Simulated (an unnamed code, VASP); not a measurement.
# WO2 in two plane-wave programs, part 2 of 3

One calculation is typed for both programs; each brings its own data sets. How far apart do they land? The cell is taken from a series of runs on this material, whose earlier steps may have relaxed, scaled, displaced or heated it; both programs get it as it stands.

VASP 6.6.1 and the unnamed code.

So far: Set-up; VASP: zone-centre phonons, LDA, pair 1.

## 3. The unnamed code: zone-centre phonons, LDA, pair 1

Level of this step: the unnamed code beside VASP: Kohn-Sham DFT, plane waves, LDA (unnamed code).

The unnamed code runs on its PAW soft_1 files.

The same cell, functional (in two slightly different forms) and mesh now go to the unnamed code, which takes its cutoff from its data sets.

File input.yaml:

```yaml
crystal:
  lattice:
    - [2.9044350314, 0.0, 0.0]
    - [-1.4522175157, 2.4185716547, 0.0]
    - [0.0, 0.0, 28.7]
  atoms:
    - { symbol: W, position: [0.3324240221, 0.6648480443, 0.3484320557] }
    - { symbol: O, position: [0.6671213222, 0.3342426445, 0.3902744998] }
    - { symbol: O, position: [0.6671213222, 0.3342426445, 0.3065896116] }
  periodic: [true, true, false]
kpoints:
  mp_grid: { grid: [12, 12, 1] }
hamiltonian:
  xc: lda
  pseudopotentials: { kind: paw, paw: { folder: soft_1 }, xc_functional: pbe }
scf:
  occupations: { method: fixed }
output:
  eigenvalues: true
phonons:
  method: dfpt
```

On the command line:

```bash
$ dft run input.yaml --threads 4 --pin off --max-ram 16384MiB --backend cpu --events-out ev --progress --plain --runs-dir out
```

Numbers of over 12 decimals in the logs are rounded to 6 here.

What it wrote:

```text
Warning: crystal.symmetry: narrowed to the stabiliser of the run's FFT grids — unitary ops 4 → 2. A phonons.method: dfpt run fills in the rows of the dynamical matrix that it does not solve by its symmetry operations, which is exact only for operations that map its FFT grids onto themselves: filled in by any other, the frequencies could depend on the order in which like atoms are typed, or, by more than the grids' own error, on where the crystal sits among the grids' points. Excluded: 2 operations. The run can therefore solve more perturbations, solve them on more k-points, or both, and cost more. [rest of the remark cut]
Engine: dft, aarch64-unknown-linux-gnu
Pseudopotentials: kind: paw
Pseudopotential: W, paw, valence charge 14, recommended cutoff 420 eV (normal), soft_1/W.paw
Pseudopotential: O, paw, valence charge 6, recommended cutoff 420 eV (normal), soft_1/O.paw
Functional definition: SPW92
  exchange = slater_x
  correlation = pw_c
Crystal: 3 atoms, lattice volume = 201.606 Å³
Basis set: ecut = 420 eV, 3967 PW (Γ), exchange–correlation on 40×40×384 points (8 copies of the dense FFT grid, shifted against one another)
Bands: 17, of which v1, the nominal top of the filled ones, is band 13 counted from 1 (12 counted from 0)
Symmetry: 4 space group operations
k-points: 43 of 144 (irreducible under 2 space group operations, time reversal used)
Non-local potential: W, projectors of the file, l = 0: 3, l = 1: 2, l = 2: 2, l = 3: 1
Non-local potential: O, projectors of the file, l = 0: 2, l = 1: 2, l = 2: 1
PAW form: soft (Blöchl's): semilocal exchange-correlation on the pseudo side does not see the compensation charge
PAW frozen core: W, regenerated for the run's functional, and the local potential with it (the file was generated under x = pbe(κ = 0.804, μ = 0.219515), c = pbe(β = 0.066725))
PAW frozen core: O, regenerated for the run's functional, and the local potential with it (the file was generated under x = pbe(κ = 0.804, μ = 0.219515), c = pbe(β = 0.066725))
PAW one-centre angular grid: W, 590 points (default); XC on 64 Gauss nodes
PAW one-centre angular grid: O, 110 points (default); XC on 64 Gauss nodes
Initial density: superposition of atomic densities (neutral atoms: chi_scale 0, normalization atom)
Initial wavefunctions: pseudopotential atomic-orbital guess
Functional: x = slater, c = lda
SCF iter   1: F=—  HF=-11244.374371 eV  |F-HF|=—  |Δ(HF+E_count)|=         —  Δρ=6.68e-2  dr2=9.65e0  ethr=3.10e-3  ⟨swp⟩=7.8  Hψ=5103  notcnv=0  defer=69
preconditioner: auto → none  [insulator: Δε(μ)=1.492 eV  Ē_g=13.353 eV  n_scr=16 (ndim 8)  ℏωp=11.1 eV  f_vac=0.801  ε∞_Penn≈1.7]
SCF iter   2: F=—  HF=-11244.609048 eV  |F-HF|=—  |Δ(HF+E_count)|=   2.35e-1  Δρ=7.96e-2  dr2=1.38e1  ethr=3.10e-3  ⟨swp⟩=6.6  Hψ=3369  notcnv=0  defer=66
SCF iter   3: F=—  HF=-11242.107701 eV  |F-HF|=—  |Δ(HF+E_count)|=    2.50e0  Δρ=1.36e-2  dr2=1.18e-1  ethr=3.10e-3  ⟨swp⟩=5.3  Hψ=2743  notcnv=0  defer=68
SCF iter   4: F=—  HF=-11242.083231 eV  |F-HF|=—  |Δ(HF+E_count)|=   2.45e-2  Δρ=5.14e-3  dr2=3.08e-2  ethr=4.53e-4  ⟨swp⟩=4.1  Hψ=2044  notcnv=0  defer=82
SCF iter   5: F=—  HF=-11242.077199 eV  |F-HF|=—  |Δ(HF+E_count)|=   6.03e-3  Δρ=1.22e-3  dr2=4.37e-3  ethr=1.18e-4  ⟨swp⟩=3.6  Hψ=1414  notcnv=0  defer=85
SCF iter   6: F=—  HF=-11242.076468 eV  |F-HF|=—  |Δ(HF+E_count)|=   7.31e-4  Δρ=3.57e-4  dr2=1.61e-4  ethr=1.68e-5  ⟨swp⟩=3.9  Hψ=1843  notcnv=0  defer=86
SCF iter   7: F=—  HF=-11242.076429 eV  |F-HF|=—  |Δ(HF+E_count)|=   3.85e-5  Δρ=2.75e-5  dr2=5.72e-7  ethr=6.19e-7  ⟨swp⟩=3.7  Hψ=1717  notcnv=0  defer=86
SCF iter   8: F=—  HF=-11242.076532 eV  |F-HF|=—  |Δ(HF+E_count)|=   1.03e-4  Δρ=8.18e-6  dr2=8.85e-8  ethr=2.20e-9  ⟨swp⟩=4.0  Hψ=1860  notcnv=0  defer=84
SCF iter   9: F=—  HF=-11242.076532 eV  |F-HF|=—  |Δ(HF+E_count)|=   2.33e-8  Δρ=2.72e-6  dr2=6.34e-9  ethr=3.40e-10  ⟨swp⟩=3.7  Hψ=1622  notcnv=0  defer=84
SCF iter  10: F=—  HF=-11242.076532 eV  |F-HF|=—  |Δ(HF+E_count)|=   2.60e-9  Δρ=2.52e-7  dr2=2.18e-10  ethr=2.44e-11  ⟨swp⟩=3.8  Hψ=1645  notcnv=0  defer=84
SCF iter  11: F=-11242.076532 eV  HF=-11242.076532 eV  |F-HF|=1.82e-11  |Δ(HF+E_count)|=  3.46e-11  Δρ=7.66e-8  dr2=1.11e-11  ethr=1.00e-12  ⟨swp⟩=20.5  Hψ=7700  notcnv=0
SCF 1 converged in 11 iterations: F = -11242.076532 eV  dr2 = 1.11e-11
  greatest PAW one-centre occupation: 0.999 electrons in one spin orbital (limit 2), on the W atom at site 0 (counted from 0), in its partial waves of l = 0
DFPT response loops at Γ: preconditioner auto → none (the input reference at scf.mixing.eps_inf says where Resta's filter doesn't serve); β = 0.50; Broyden in place of MSR1
SCF converged after 11 iterations
Free energy (F): -11242.076532 eV
Harris-Foulkes:  -11242.076532 eV  (|F-HF|=1.82e-11)
Internal energy: -11242.076532 eV  (E = F + TS)
E sigma→0 (E₀):  -11242.076532 eV
Fermi energy:    -6.353015 eV
--- Per-component energies (eV) ---
  E_band       = -710.525369
  E_kinetic    = 755.075010
  E_local      = -54345.730969  (includes V_loc(G=0)·N_el)
  E_nonlocal   = 88.454141
  E_hartree    = 26728.474314
  E_xc         = -405.426603
  E_vxc        = -410.906463  (∫ρ·V_xc dr)
  E_paw        = -8626.718740  (= ΣΔE_a)
  E_vpaw       = -254.367745  (= ΣTr[D̂ρ^β])
  E_aug_tail   = 0.001745  (compensation charges beyond the density's cutoff)
  E_ewald      = 24563.317476
  E_core_change = 0.477092  (= ΣΔE_core)
  E_smearing   = -0.000000  (= −TS)
  E_closure    = -0.000000  (closes the sum)
  Σ components = -11242.076532   (vs F -11242.076532, Δ=0.00e0)
--- Band table (eV; the first three rows and the last of 43) ---
  k-point 0: bands = [... 9 lower, -11.3767, -11.2386, -10.0525, -6.3530, -4.7583, -4.2196, -3.8831, -3.8750]
  k-point 1: bands = [... 9 lower, -11.5294, -11.4727, -9.9038, -6.5966, -4.7326, -4.0875, -3.7863, -3.6633]
  k-point 2: bands = [... 9 lower, -11.9268, -11.9098, -9.7465, -7.2663, -4.6215, -3.9511, -3.8051, -3.1261]
  k-point 42: bands = [... 9 lower, -11.5964, -11.5015, -10.0104, -8.6466, -4.6003, -2.6689, -2.6489, -1.5510]
--- Phonons (Γ-DFPT): 9 representative perturbations + reference, on 43 of 144 k-points (Σ response iterations 43) ---
  ASR residual: 1.367e-4 → 0.000e0 eV/Å²; symmetrization residual: 6.204e-6 eV/Å²
  The last average, over the group as it would stand without the narrowing to the FFT grids, took up to 2.593e-6 eV/Å² of the zone centre's force constants
  ASR residual per site (eV/Å²): 1.37e-4 1.08e-4 1.08e-4
  Γ frequencies (cm⁻¹): 0.00 0.00 0.00 469.46 470.40 485.14 493.86 692.33 723.74
  non-analytic LO–TO correction: not included (Born effective charges unavailable; polar crystals: no LO–TO splitting at Γ)
```

Elapsed: 33 s, on 4 threads of Arm Neoverse V2, shared host; peak memory 0.74 GiB.

In the SCF lines HF is the Harris–Foulkes energy and dr2 the Hartree energy of the density residual, in eV; the loop may stop once dr2 is under the threshold and the program's other checks hold. Hψ counts applications of the Hamiltonian.

## 4. Side by side

Known differences besides the potentials themselves: the two LDA forms differ slightly; fixed occupations in the unnamed code, narrow Gaussian smearing in VASP; the unnamed code cuts the interaction across the vacuum, VASP repeats the sheet with a dipole correction (LDIPOL); the data sets hold 26 valence electrons in the unnamed code (on its PAW soft_1 files) and 18 in VASP; the cutoff is 420 eV in the unnamed code and 600 eV in VASP; VASP's log shows a relativistic correction to its local exchange, the unnamed code's none. Total energies have different zeros and are not compared.

Compared:

```
                              quantity  unnamed  VASP  difference
frequency 8 of the sorted lists (cm⁻¹)   692.3  735.5       -43.1
```

That frequency is where the two lists differ most. Here are all the zone-centre modes by rising frequency (cm⁻¹; imaginary ones negative). Three are rigid translations and should lie at zero:

```
program                                                       modes
 unnamed    0.0, 0.0, 0.0, 469.5, 470.4, 485.1, 493.9, 692.3, 723.7
   VASP  -25.6, -0.1, 0.0, 483.5, 485.5, 499.1, 510.0, 735.5, 739.4
```

Not compared: the zone-centre modes one by one (VASP has an acoustic mode far from zero). Where the cell holds vacuum, a pressure given here is an average over it and none of the material.

## 5. VASP: zone-centre phonons, LDA, pair 2

Second derivatives magnify differences that forces hide, and they need a tight electronic threshold.

File INCAR:

```
SYSTEM = WO2
PREC = Accurate
ENCUT = 600
EDIFF = 1E-08
NELM = 120
ISMEAR = 0
SIGMA = 0.01
LREAL = .FALSE.
ALGO = Normal
GGA = CA
NBANDS = 15
LASPH = .TRUE.
LORBIT = 11
LWAVE = .FALSE.
LCHARG = .FALSE.
ISIF = 2
LDIPOL = .TRUE.
IDIPOL = 3
DIPOL = 0.5 0.5 0.348
LVHAR = .TRUE.
IBRION = 8
GGA_COMPAT = .FALSE.
EFERMI = MIDGAP
NELMDL = -8
KPAR = 2
```

File POSCAR:

```
WO2
1.0
    2.7927259918      0.0000000000      0.0000000000
   -1.3963629959      2.5153145207      0.0000000000
    0.0000000000      0.0000000000     28.7000000000
W O
1 2
Direct
    0.3341378773      0.6682757547      0.3484320557
    0.6662643947      0.3325287893      0.3902734678
    0.6662643947      0.3325287893      0.3065906437
```

File KPOINTS:

```
Automatic mesh
0
Gamma
12 12 1
0 0 0
```

Potentials, in the order of the species: W and O (LDA family, release 64).

On the command line:

```bash
$ mpirun -np 2 vasp_std
```

What it wrote:

```text
[... set-up lines as in an earlier step ...]
 entering main loop
       N       E                     dE             d eps       ncg     rms          rms(c)
DAV:   1     0.178249710490E+03    0.17825E+03   -0.69494E+03  1298   0.978E+02
DAV:   2    -0.126121629489E+02   -0.19086E+03   -0.17481E+03  2256   0.213E+02
DAV:   3    -0.357299604232E+02   -0.23118E+02   -0.22881E+02  1843   0.984E+01
DAV:   4    -0.360978772744E+02   -0.36792E+00   -0.36670E+00  1681   0.148E+01
[...]
DAV:  26    -0.315043101447E+02   -0.25708E-07   -0.18279E-10  1191   0.670E-05    0.317E-05
DAV:  27    -0.315043101629E+02   -0.18147E-07   -0.10407E-10  1128   0.452E-05    0.115E-05
DAV:  28    -0.315043101691E+02   -0.62507E-08    0.36600E-11  1268   0.265E-05
   1 F= -.31504310E+02 E0= -.31504310E+02  d E =0.000000E+00
 Linear response reoptimize wavefunctions to high precision
DAV:   1    -0.315043101750E+02   -0.58806E-08    0.42458E-11  1170   0.233E-05
DAV:   2    -0.315043101750E+02   -0.25466E-10    0.60664E-11  1338   0.617E-06
 Linear response DOF=           6
 Linear response progress:
[...]
RMM:  10    -0.345455813729E+00   -0.16225E-06   -0.14404E-08  2260   0.103E-04    0.270E-05
RMM:  11    -0.345455850455E+00   -0.36726E-07   -0.14435E-08  2353   0.771E-05    0.451E-06
RMM:  12    -0.345455849913E+00    0.54209E-09   -0.16018E-09  2324   0.709E-05    0.186E-06
 first order change of Fermi-energy   0.21424E+00
 force on displaced ion       2 direction 2 :  -0.000 -12.865   1.364
 Linear response progress:
  Degree of freedom:   6/  6
       N       E                     dE             d eps       ncg     rms          rms(c)
RMM:   1    -0.438665044791E+00   -0.43867E+00    0.14781E-01  3132   0.470E+00
RMM:   2    -0.391499319395E+00    0.47166E-01   -0.17431E-02  2127   0.111E+00    0.684E-01
RMM:   3    -0.390500120842E+00    0.99920E-03   -0.14454E-02  2159   0.742E-01    0.405E-01
RMM:   4    -0.389443630765E+00    0.10565E-02   -0.38182E-03  2157   0.406E-01    0.257E-01
[...]
RMM:  22    -0.390190269228E+00   -0.46967E-07   -0.11591E-08  2205   0.409E-05    0.271E-07
RMM:  23    -0.390190280248E+00   -0.11019E-07   -0.13984E-08  2215   0.383E-05    0.174E-07
RMM:  24    -0.390190284074E+00   -0.38262E-08   -0.10099E-08  2110   0.380E-05    0.359E-08
 first order change of Fermi-energy  -0.16820E+01
 force on displaced ion       2 direction 3 :  -0.000   1.497 -29.863
 Linear response finished
```

OUTCAR, selected parts (step 5):

```text
  Total       -1.3154214     -4.1730410      0.3186536      0.0000000      0.0000000      0.0000000
  in kB      -10.4537709    -33.1635271      2.5323686      0.0000000      0.0000000      0.0000000
  external PRESSURE =     -13.6949764 kB  Pullay stress =       0.0000000 kB

 POSITION                                       TOTAL-FORCE (eV/Angst)
 -----------------------------------------------------------------------------------
     -0.00000      1.68092     10.00000        -0.000000      0.046501      0.000000
      1.39636      0.83641     11.20085         0.000000     -0.023250      0.168805
      1.39636      0.83641      8.79915         0.000000     -0.023250     -0.168805
 -----------------------------------------------------------------------------------
    total drift:                               -0.000001     -0.000047      0.000061

[... 1 part as in an earlier step ...]

[... 1 further part left out ...]
```

## 6. The unnamed code: zone-centre phonons, LDA, pair 2

The same cell, functional (in two slightly different forms) and mesh now go to the unnamed code, which takes its cutoff from its data sets.

The cell is taken from a series of runs on this material, whose earlier steps may have relaxed, scaled, displaced or heated it; both programs get it as it stands.

input.yaml, the sections that differ from step 3:

```yaml
crystal:
  lattice:
    - [2.7927259918, 0.0, 0.0]
    - [-1.3963629959, 2.5153145207, 0.0]
    - [0.0, 0.0, 28.7]
  atoms:
    - { symbol: W, position: [0.3341378773, 0.6682757547, 0.3484320557] }
    - { symbol: O, position: [0.6662643947, 0.3325287893, 0.3902734678] }
    - { symbol: O, position: [0.6662643947, 0.3325287893, 0.3065906437] }
  periodic: [true, true, false]
# kpoints, hamiltonian, scf, output, phonons: as in step 3
```

On the command line:

```bash
$ dft run input.yaml --threads 4 --pin off --max-ram 16384MiB --backend cpu --events-out ev --progress --plain --runs-dir out
```

What it wrote:

```text
[...]
Crystal: 3 atoms, lattice volume = 201.606 Å³
Basis set: ecut = 420 eV, 3955 PW (Γ), exchange–correlation on 40×40×384 points (8 copies of the dense FFT grid, shifted against one another)
Bands: 17, of which v1, the nominal top of the filled ones, is band 13 counted from 1 (12 counted from 0)
Symmetry: 4 space group operations
[...]
k-point 2: bands = [... 9 lower, -12.0346, -11.6409, -9.7718, -7.3756, -4.1378, -4.1338, -4.0039, -2.9732]
  k-point 42: bands = [... 9 lower, -11.7203, -11.4400, -9.9301, -8.7608, -4.2544, -2.9417, -2.3797, -1.4399]
[...]
ASR residual: 6.481e-5 → 0.000e0 eV/Å²; symmetrization residual: 6.016e-6 eV/Å²
[...]
ASR residual per site (eV/Å²): 5.99e-5 6.48e-5 6.24e-5
  Γ frequencies (cm⁻¹): 0.00 0.00 0.00 468.39 469.41 486.95 494.05 692.21 723.74
[...]
[key lines of the parts left out:]
SCF converged after 11 iterations
Free energy (F): -11242.076277 eV
Fermi energy:    -6.361374 eV
```

Elapsed: 33 s, on 4 threads of Arm Neoverse V2, shared host; peak memory 0.74 GiB.

## 7. Comparison

What differs besides the data sets and the points named for the pairs above, as far as they apply: the data sets hold 26 valence electrons in the unnamed code (on its PAW soft_1 files) and 18 in VASP. Total energies have different zeros and are not compared.

Compared:

```csv
quantity,unnamed code,VASP,difference
frequency 8 of the sorted lists (cm⁻¹),692.2,735.4,-43.2
```

That frequency is where the two lists differ most. Here are all the zone-centre modes by rising frequency (cm⁻¹; imaginary ones negative). Three are rigid translations and should lie at zero:

```
program                                                        modes
 unnamed     0.0, 0.0, 0.0, 468.4, 469.4, 486.9, 494.1, 692.2, 723.7
   VASP  -25.6, -0.1, -0.1, 482.0, 485.4, 501.8, 510.7, 735.4, 739.3
```

Not compared: the zone-centre modes one by one (VASP has an acoustic mode far from zero). Where the cell holds vacuum, a pressure given here is an average over it and none of the material.

## Going back: the dipole correction in a response run

The input of VASP's phonon run in step 5 combines linear response (IBRION = 8) with the dipole correction (LDIPOL). VASP doesn't warn of that, but in this version the combination can spoil the modes that move atoms along the normal. The modes show it: a free slab can be moved in any direction at no cost, so three of them must be zero, yet only two lie within 10 cm⁻¹ of zero.

The rerun leaves the dipole correction out. Changes to INCAR:

```diff
-LDIPOL = .TRUE.
-IDIPOL = 3
-DIPOL = 0.5 0.5 0.348
-LVHAR = .TRUE.
-KPAR = 2
+KPAR = 4
```

KPAR shares the k points among the ranks. The runs of the test:

| run | LDIPOL |
| --- | --- |
| first run | on |
| rerun | off |
| finite displacements | on |

The modes in cm⁻¹, with imaginary ones negative and each column sorted, so that a row need not be the same vibration throughout:

| no. | first run | rerun | finite displacements | unnamed code, unchanged |
| --- | --- | --- | --- | --- |
| 1 | -25.6 | -0.1 | -0.1 | 0.0 |
| 2 | -0.1 | -0.1 | 0.0 | 0.0 |
| 3 | -0.1 | 0.0 | 0.0 | 0.0 |
| 4 | 482.0 | 481.7 | 481.7 | 468.4 |
| 5 | 485.4 | 485.4 | 485.4 | 469.4 |
| 6 | 501.8 | 501.8 | 501.3 | 486.9 |
| 7 | 510.7 | 510.7 | 510.5 | 494.1 |
| 8 | 735.4 | 699.5 | 700.7 | 692.2 |
| 9 | 739.3 | 734.5 | 734.6 | 723.7 |

Finite displacements (IBRION = 6) are an independent check, and do work with the dipole correction. Row by row, the rerun and that check differ by at most 1.3 cm⁻¹. Differences are taken before rounding. The first run was on 2 MPI ranks of Intel Xeon 6975P-C (Granite Rapids), shared host. The new runs used another build of VASP 6.6.1, on 4 MPI ranks of AMD EPYC (Zen 5) in a virtual machine, shared host.

Other runs of this study shared this setting, and were rerun too (modes are numbered from the lowest):

| run | quantity | first | rerun |
| --- | --- | --- | --- |
| LDA phonon run, first cell vector 2.904 Å | mode 1 (cm⁻¹) | -25.6 | -0.1 |
|  | mode 8 (cm⁻¹) | 735.5 | 699.6 |

Row by row, the first run and the rerun differ most at no. 1 (-25.6 against -0.1 cm⁻¹) and no. 8 (735.4 against 699.5 cm⁻¹). Row by row, the rerun and the unnamed code differ most at no. 5 (485.4 against 469.4 cm⁻¹), no. 6 (501.8 against 486.9 cm⁻¹) and no. 7 (510.7 against 494.1 cm⁻¹). The new values replace the first ones. The other numbers above are still those of the first settings.

[end of part 2 of 3]

[Lines on the potential files, build, host, timing and source positions are cut from VASP's logs without a mark.]

[Logs are printed without paths, hosts, clocks, repeated set-up lines and the standing remarks that a program may print on its own settings, such as how far it seeks lower states.]

[Hosts, paths, dates, database ids (printed as entryN), source tags and the programs' standing remarks are cut or masked in the printed files.]

[VASP runs that did not converge can be left out without a line of their own.]
